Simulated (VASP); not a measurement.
**GW on BiTeI: a test of the settings**

Aim: test the GW correction to the gap of BiTeI. The starting structure is a computed structure from the Materials Project. Cell and atoms stay as given.

Calculated with VASP 6.6.1; GW on LDA orbitals, with plane waves and PAW data sets made for GW.

## (1) Set-up

It takes space group P3m1 (No. 156, trigonal). Conventional cell: a = 4.396 Å, b = 4.396 Å, c = 7.223 Å, α = 90.00°, β = 90.00°, γ = 120.00°. Nearest to Bi lie 3 Te at 3.05 Å and 3 I at 3.29 Å. Nearest to I lie 3 Bi at 3.29 Å. Nearest to Te lie 3 Bi at 3.05 Å. Farther neighbours and most contacts between anions are not listed.

As a file:

```
Bi I Te
1.0
     4.39569    0.00000    0.00000
    -2.19784    3.80678    0.00000
     0.00000    0.00000    7.22272
Bi I Te
1 1 1
Direct
  0.00000 0.00000 0.92134
  0.33333 0.66667 0.21109
  0.66667 0.33333 0.68688
```

## (2) G0W0 (response cutoff 100 eV, 3×3×2 mesh)

It reads the orbitals and their derivatives (WAVECAR and WAVEDER) of a run with the empty bands, which follows a ground-state run; neither is shown.

INCAR reads:

```
SYSTEM = BiTeI
PREC = Accurate
ENCUT = 300
ISMEAR = 0
SIGMA = 0.01
LREAL = .FALSE.
GGA = CA
NBANDS = 276
ALGO = EVGW0
NELMGW = 1
ENCUTGW = 100
NOMEGA = 40
PRECFOCK = Fast
NBANDSGW = 24
LWAVE = .FALSE.
LCHARG = .FALSE.
```

POSCAR reads:

```
BiTeI
1.0
    4.3956872641      0.0000000000      0.0000000000
   -2.1978436321      3.8067768378      0.0000000000
    0.0000000000      0.0000000000      7.2227183500
Bi I Te
1 1 1
Direct
    0.0000000000      0.0000000000      0.9213350900
    0.3333333333      0.6666666667      0.2110858600
    0.6666666667      0.3333333333      0.6868790400
```

KPOINTS reads:

```
Automatic mesh
0
Gamma
3 3 2
0 0 0
```

PAW data sets: Bi_d_GW, I_GW and Te_GW (LDA family, release 64).

On the command line:

```sh
$ mpirun -np 4 vasp_std
```

Log:

```text
[banner, memory and clock lines left out]
running    4 mpi-ranks, on    1 nodes
 distrk:  each k-point on    4 cores,    1 groups
 distr:  one band on    1 cores,    4 groups

 POSCAR found type information on POSCAR BiI Te
 POSCAR found :  3 types and       3 ions
|                                                                             |
|           W    W    AA    RRRRR   N    N  II  N    N   GGGG   !!!           |
|           W    W   A  A   R    R  NN   N  II  NN   N  G    G  !!!           |
|           W    W  A    A  R    R  N N  N  II  N N  N  G       !!!           |
|           W WW W  AAAAAA  RRRRR   N  N N  II  N  N N  G  GGG   !            |
|           WW  WW  A    A  R   R   N   NN  II  N   NN  G    G                |
|           W    W  A    A  R    R  N    N  II  N    N   GGGG   !!!           |
|                                                                             |
|     The default for ENCUTGWSOFT is different in this version of VASP.       |
|     please manually set ENCUTGWSOFT =100 in the INCAR file.                 |
|                                                                             |

 LDA part: xc-table for (Slater(with rela. corr.)+CA(PZ))
 , standard interpolation
 found WAVECAR, reading the header
 POSCAR, INCAR and KPOINTS ok, starting setup
 FFT: planning ... GRIDC
 FFT: planning ... GRID_SOFT
 FFT: planning ... GRID
 reading WAVECAR
 the WAVECAR file was read successfully
 initial charge from wavefunction
 available memory per node:    158.84 GB, setting MAXMEM to    162653

 The Fermi energy was updated, please check that it is located mid-gap
 values below the HOMO (VB) or above the LUMO (CB) will cause erroneous energies
 E-fermi :   2.9686

 calculate exact exchange contribution
 the WAVEDER file was read successfully
|                                                                             |
|           W    W    AA    RRRRR   N    N  II  N    N   GGGG   !!!           |
|           W    W   A  A   R    R  NN   N  II  NN   N  G    G  !!!           |
|           W    W  A    A  R    R  N N  N  II  N N  N  G       !!!           |
|           W WW W  AAAAAA  RRRRR   N  N N  II  N  N N  G  GGG   !            |
|           WW  WW  A    A  R   R   N   NN  II  N   NN  G    G                |
|           W    W  A    A  R    R  N    N  II  N    N   GGGG   !!!           |
|                                                                             |
|     Automatic setting of frequency mesh for GW failed. Frequency mesh       |
|     properly not suitable for determining QP energies. Consider             |
|     increasing number of kpoints.                                           |
|                                                                             |

energies w=
    0.000    0.000    2.588    0.000    5.162    0.000    7.710    0.000
   10.221    0.000   12.688    0.000   15.105    0.000   17.471    0.000
   19.787    0.000   22.056    0.000   24.285    0.000   26.479    0.000
   28.648    0.000   30.800    0.000   32.947    0.000   35.099    0.000
   37.268    0.000   39.469    0.000   41.715    0.000   44.024    0.000
   46.413    0.000   48.905    0.000   51.524    0.000   54.300    0.000
   57.267    0.000   60.468    0.000   63.956    0.000   67.797    0.000
   72.076    0.000   76.900    0.000   82.414    0.000   88.813    0.000
   96.366    0.000  105.453    0.000  116.636    0.000  130.772    0.000
  149.240    0.000  174.405    0.000  210.685    0.000  267.403    0.000
 responsefunction array rank=     300
 LDA part: xc-table for (Slater(with rela. corr.)+CA(PZ))
 , standard interpolation

 min. memory requirement per mpi rank    182.3 MB, per node    729.1 MB

 allocating  10 responsefunctions rank=   300
 shmem allocating  40 responsefunctions rank=   300
 response function shared by NCSHMEM nodes    1
 Doing           10  frequencies on each core in blocks of           40
NQ=   1    0.0000    0.0000    0.0000,
|.........|.........|.........|.........|.........|.........|.........|.........
 performed        220000 updates of chi_q(r,r)
 total number of BLAS operations        145.25 Gflops
NQ=   2    0.3333    0.0000    0.0000,
|.........|.........|.........|.........|.........|.........|.........|.........
 performed        599000 updates of chi_q(r,r)
 total number of BLAS operations        369.81 Gflops
NQ=   3    0.3333    0.3333    0.0000,
|.........|.........|.........|.........|.........|.........|.........|.........
 performed        872000 updates of chi_q(r,r)
 total number of BLAS operations        543.76 Gflops
NQ=   4    0.0000    0.0000    0.5000,
|.........|.........|.........|.........|.........|.........|.........|.........
 performed       1092000 updates of chi_q(r,r)
 total number of BLAS operations        702.47 Gflops
NQ=   5    0.3333    0.0000    0.5000,
|.........|.........|.........|.........|.........|.........|.........|.........
 performed       1471000 updates of chi_q(r,r)
 total number of BLAS operations        930.34 Gflops
NQ=   6    0.3333    0.3333    0.5000,
|.........|.........|.........|.........|.........|.........|.........|.........
 performed       1744000 updates of chi_q(r,r)
 total number of BLAS operations       1075.94 Gflops
 resolving degeneracies of screened two electron integrals

 calculate QP shifts <psi_nk| G(iteration)W_0 |psi_nk>: iteration 1
 entering main loop
```

Wall time 1.9 min (4 MPI ranks of AMD EPYC 7R43, shared host); peak memory 0.84 GiB.

Lines that name or quote the potential files are left out of all logs, and their timing lines are given in words.

OUTCAR, selected parts (step 2):

```text
ion  position               nearest neighbor table
   1  0.000  0.000  0.921-   3 3.05   3 3.05   3 3.05   2 3.29   2 3.29   2 3.29
   2  0.333  0.667  0.211-   1 3.29   1 3.29   1 3.29
   3  0.667  0.333  0.687-   1 3.05   1 3.05   1 3.05

  LATTYP: Found a hexagonal cell.
 ALAT       =     4.3956872641
 C/A-ratio  =     1.6431374472

 Subroutine GETGRP returns: Found  6 space group operations
 (whereof  6 operations were pure point group operations)

The static configuration has the point symmetry C_3v.

 Found      6 irreducible k-points:

   k-points           NKPTS =      6   k-points in BZ     NKDIM =     18   number of bands    NBANDS=    276

   dimension x,y,z NGX =    28 NGY =   28 NGZ =   42
   dimension x,y,z NGXF=    56 NGYF=   56 NGZF=   84

   ENCUT  =  300.0 eV  22.05 Ry    4.70 a.u.   6.21  6.21 10.20*2*pi/ulx,y,z

   NELECT =      30.0000    total number of electrons

  energy-cutoff  :      300.00
  volume of cell :      120.86
      direct lattice vectors                 reciprocal lattice vectors
     4.395687264  0.000000000  0.000000000     0.227495711  0.131344710  0.000000000
    -2.197843632  3.806776838  0.000000000     0.000000000  0.262689420  0.000000000
     0.000000000  0.000000000  7.222718350     0.000000000  0.000000000  0.138452028

 k-points in reciprocal lattice and weights: Automatic mesh
   0.00000000  0.00000000  0.00000000       0.056
   0.33333333  0.00000000  0.00000000       0.333
   0.33333333  0.33333333  0.00000000       0.111
   0.00000000  0.00000000  0.50000000       0.056
   0.33333333  0.00000000  0.50000000       0.333
   0.33333333  0.33333333  0.50000000       0.111

 E-fermi :   2.9686

 QP shifts <psi_nk| G(iteration)W_0 |psi_nk>: iteration 1
 for sc-GW calculations column KS-energies equals QP-energies in previous step
 and V_xc(KS)=  KS-energies - (<T + V_ion + V_H > + <T+V_H+V_ion>^1  + <V_x>^1)
 k-point   1 :       0.0000    0.0000    0.0000
  band No.  KS-energies  QP-energies   sigma(KS)   V_xc(KS)     V^pw_x(r,r')   Z            occupation Imag(sigma)
    ...
     12       1.2575       0.1987     -12.6371     -11.3860     -13.7464       0.8463       2.0000       0.6814
     13       1.7423       1.0234     -11.5257     -10.6779     -12.1928       0.8479       2.0000       0.5365
     14       1.7842       0.8712     -12.1960     -11.1142     -13.0802       0.8440       2.0000       0.5877
     15       1.7842       0.8712     -12.1960     -11.1142     -13.0802       0.8440       2.0000       0.5877
     16       3.9340       4.9807      -9.2480     -10.4706      -6.6189       0.8561       0.0000      -0.5826
     17       4.5585       5.6310      -9.7776     -11.0312      -7.1986       0.8556       0.0000      -0.5864
     18       4.5585       5.6310      -9.7776     -11.0312      -7.1986       0.8556       0.0000      -0.5864
     19       8.1924       9.3994      -6.6162      -7.9998      -3.3733       0.8724       0.0000      -0.7995
    ...

 k-point   2 :       0.3333    0.0000    0.0000
  band No.  KS-energies  QP-energies   sigma(KS)   V_xc(KS)     V^pw_x(r,r')   Z            occupation Imag(sigma)
    ...
     12       0.1949      -0.9398     -12.1549     -10.8185     -13.3903       0.8491       2.0000       0.7602
     13       1.1243       0.1351     -11.7749     -10.6088     -12.6898       0.8483       2.0000       0.6283
     14       1.7590       0.7463     -12.4588     -11.2578     -13.4494       0.8433       2.0000       0.6257
     15       1.9731       1.1738     -11.9901     -11.0438     -12.6618       0.8447       2.0000       0.5379
     16       4.2143       5.2822      -9.0674     -10.3103      -6.4264       0.8592       0.0000      -0.5968
     17       5.1310       6.2685      -9.6069     -10.9340      -6.9465       0.8571       0.0000      -0.6275
     18       5.7452       6.9669      -9.5788     -10.9998      -6.7879       0.8598       0.0000      -0.6817
     19       7.2251       8.2337      -6.6700      -7.8309      -3.5890       0.8688       0.0000      -0.7484
    ...

 k-point   3 :       0.3333    0.3333    0.0000
  band No.  KS-energies  QP-energies   sigma(KS)   V_xc(KS)     V^pw_x(r,r')   Z            occupation Imag(sigma)
    ...
     12      -0.4862      -1.7748     -11.9214     -10.4092     -13.3207       0.8522       2.0000       0.8494
     13       0.6152      -0.5079     -11.7276     -10.4039     -12.8353       0.8485       2.0000       0.6982
     14       0.7890      -0.3382     -11.5994     -10.2735     -12.7051       0.8501       2.0000       0.7055
     15       1.3946       0.4511     -11.7003     -10.5907     -12.4890       0.8503       2.0000       0.5897
     16       5.7015       6.9351      -9.7716     -11.2088      -6.9671       0.8583       0.0000      -0.6865
     17       6.0558       7.3868      -9.8535     -11.4049      -6.9357       0.8580       0.0000      -0.7293
     18       6.1720       7.5146     -10.0179     -11.5817      -7.1194       0.8585       0.0000      -0.7366
     19       8.4987       9.5618      -6.6094      -7.8305      -3.4223       0.8707       0.0000      -0.8119
    ...

 k-point   4 :       0.0000    0.0000    0.5000
  band No.  KS-energies  QP-energies   sigma(KS)   V_xc(KS)     V^pw_x(r,r')   Z            occupation Imag(sigma)
    ...
     12       1.1977       0.1318     -12.5967     -11.3381     -13.7250       0.8469       2.0000       0.6910
     13       1.9113       0.9990     -12.3036     -11.2213     -13.1779       0.8429       2.0000       0.5817
     14       1.9113       0.9990     -12.3036     -11.2213     -13.1779       0.8429       2.0000       0.5817
     15       2.3531       1.7432     -11.7070     -10.9853     -12.0869       0.8452       2.0000       0.4514
     16       3.5840       4.6563      -9.2183     -10.4692      -6.6152       0.8572       0.0000      -0.5749
     17       4.3913       5.4393      -9.6408     -10.8655      -7.0964       0.8557       0.0000      -0.5736
     18       4.3913       5.4393      -9.6408     -10.8655      -7.0964       0.8557       0.0000      -0.5736
     19       8.1695       9.2810      -6.5078      -7.7839      -3.3801       0.8711       0.0000      -0.7796
    ...

[... 2 further parts left out ...]
```

G0W0 (response cutoff 100 eV, 3×3×2 mesh): the quasiparticle gap on this mesh is 2.913 eV, +1.682 eV from the LDA gap on the same points, with 276 bands.

## (3) G0W0 (response cutoff 160 eV, 3×3×2 mesh)

It reads the orbitals and their derivatives (WAVECAR and WAVEDER) of a run with the empty bands, which follows a ground-state run; neither is shown.

INCAR: that of step 2 with these lines changed.

```diff
@@ -7,6 +7,6 @@
 GGA = CA
-NBANDS = 276
+NBANDS = 556
 ALGO = EVGW0
 NELMGW = 1
-ENCUTGW = 100
+ENCUTGW = 160
 NOMEGA = 40
```

POSCAR is that of step 2.

KPOINTS is that of step 2.

On the command line:

```sh
$ mpirun -np 4 vasp_std
```

Log:

```text
[banner, memory and clock lines left out]
running    4 mpi-ranks, on    1 nodes
[...]
|                                                                             |
|           W    W    AA    RRRRR   N    N  II  N    N   GGGG   !!!           |
|           W    W   A  A   R    R  NN   N  II  NN   N  G    G  !!!           |
|           W    W  A    A  R    R  N N  N  II  N N  N  G       !!!           |
|           W WW W  AAAAAA  RRRRR   N  N N  II  N  N N  G  GGG   !            |
|           WW  WW  A    A  R   R   N   NN  II  N   NN  G    G                |
|           W    W  A    A  R    R  N    N  II  N    N   GGGG   !!!           |
|                                                                             |
|     The default for ENCUTGWSOFT is different in this version of VASP.       |
|     please manually set ENCUTGWSOFT =160 in the INCAR file.                 |
|                                                                             |

 LDA part: xc-table for (Slater(with rela. corr.)+CA(PZ))
[...]
total number of BLAS operations       1090.51 Gflops
NQ=   2    0.3333    0.0000    0.0000,
|.........|.........|.........|.........|.........|.........|.........|.........
 performed       1224000 updates of chi_q(r,r)
 total number of BLAS operations       3028.62 Gflops
NQ=   3    0.3333    0.3333    0.0000,
|.........|.........|.........|.........|.........|.........|.........|.........
 performed       1783000 updates of chi_q(r,r)
 total number of BLAS operations       4391.31 Gflops
NQ=   4    0.0000    0.0000    0.5000,
|.........|.........|.........|.........|.........|.........|.........|.........
 performed       2235000 updates of chi_q(r,r)
 total number of BLAS operations       5600.07 Gflops
NQ=   5    0.3333    0.0000    0.5000,
|.........|.........|.........|.........|.........|.........|.........|.........
 performed       3007000 updates of chi_q(r,r)
 total number of BLAS operations       7483.20 Gflops
NQ=   6    0.3333    0.3333    0.5000,
|.........|.........|.........|.........|.........|.........|.........|.........
 performed       3566000 updates of chi_q(r,r)
 total number of BLAS operations       8816.42 Gflops
 resolving degeneracies of screened two electron integrals

 calculate QP shifts <psi_nk| G(iteration)W_0 |psi_nk>: iteration 1
 entering main loop
[key lines of the parts left out:]
E-fermi :   2.9686
```

Wall time 4.7 min (4 MPI ranks); peak memory 1.8 GiB; 19 min of CPU time.

## Correction: the frequency grid was too coarse

The log of the run of step 2 holds a warning that should have been acted on:

```text
 -----------------------------------------------------------------------------
|                                                                             |
|           W    W    AA    RRRRR   N    N  II  N    N   GGGG   !!!           |
|           W    W   A  A   R    R  NN   N  II  NN   N  G    G  !!!           |
|           W    W  A    A  R    R  N N  N  II  N N  N  G       !!!           |
|           W WW W  AAAAAA  RRRRR   N  N N  II  N  N N  G  GGG   !            |
|           WW  WW  A    A  R   R   N   NN  II  N   NN  G    G                |
|           W    W  A    A  R    R  N    N  II  N    N   GGGG   !!!           |
|                                                                             |
|     Automatic setting of frequency mesh for GW failed. Frequency mesh       |
|     properly not suitable for determining QP energies. Consider             |
|     increasing number of kpoints.                                           |
|                                                                             |
 -----------------------------------------------------------------------------
```

The input set NOMEGA = 40 and nothing else about the grid, which reaches 267 eV with a spacing of 2.51 eV near 10 eV. Its first step, 2.59 eV, is too large beside a starting gap of 1.23 eV. The warning suggests more k points, but the grid itself can be refined on the same mesh. Unless CSHIFT is set, fewer frequencies also mean a wider broadening of the response, and a wide broadening shifts the quasiparticle levels.

The rerun takes more frequencies, sets the end of the grid's dense part (OMEGAMAX), and fixes CSHIFT so that grid and broadening can be tested one at a time. After a fresh ground state and empty bands, the GW step runs with these changes:

```diff
-NOMEGA = 40
+NOMEGA = 384
+MAXMEM = 1400
+OMEGAMAX = 30
+CSHIFT = 0.2
```

MAXMEM only caps each rank's memory. Started by `mpirun -np 6 vasp_std`, it gives these band edges in OUTCAR:

```text
 k-point   4 :       0.0000    0.0000    0.5000
  band No.  KS-energies  QP-energies   sigma(KS)   V_xc(KS)     V^pw_x(r,r')   Z            occupation Imag(sigma)
    ...
     15       2.3531       2.1961     -11.1982     -10.9853     -12.0869       0.7374       2.0000       0.0327
     16       3.5840       3.9925      -9.9274     -10.4692      -6.6152       0.7540       0.0000      -0.0438
```

All runs of the test:

| run | NOMEGA | OMEGAMAX (eV) | CSHIFT (eV) | spacing near 10 eV (eV) | grid warning | gap (eV) | wall time |
| --- | --- | --- | --- | --- | --- | --- | --- |
| first run | 40 | default | default | 2.51 | yes | 2.913 | 1.9 min |
| the same again | 40 | default | default | 2.51 | yes | 2.913 | 51 s |
| test | 192 | 30 | 0.4 | 0.30 | no | 1.814 | 75 s |
| test | 192 | 30 | 0.2 | 0.30 | no | 1.797 | 71 s |
| rerun | 384 | 30 | 0.2 | 0.15 | no | 1.796 | 1.8 min |

Doubling the grid from 192 to 384 points moves the gap by under 1 meV, and the warning is gone. Halving the broadening from 0.4 to 0.2 eV moves it by 18 meV. The rerun is thus converged in the frequency integration to about 0.02 eV. The first run was on 4 MPI ranks of AMD EPYC 7R43 (Zen 3), shared host. The new runs used another build of VASP 6.6.1, on 6 MPI ranks of AMD EPYC (Zen 4) in a virtual machine, shared host.

The quasiparticle gap on this mesh is 1.80 eV, not 2.91 eV: the first grid put it 1.12 eV (62 %) too high. Anything else that rests on VASP's first quasiparticle levels still carries the first grid's error. The reruns keep the bands, response cutoff and k mesh of the first, so they say nothing about convergence in those.

(Part 1 of 2 ends here.)

[Lines on the potential files, build, host, timing and source positions are cut from VASP's logs without a mark.]

[Logs are printed without paths, hosts, clocks, repeated set-up lines and the standing remarks that a program may print on its own settings, such as how far it seeks lower states.]

[Hosts, paths, dates, database ids (printed as entryN), source tags and the programs' standing remarks are cut or masked in the printed files.]
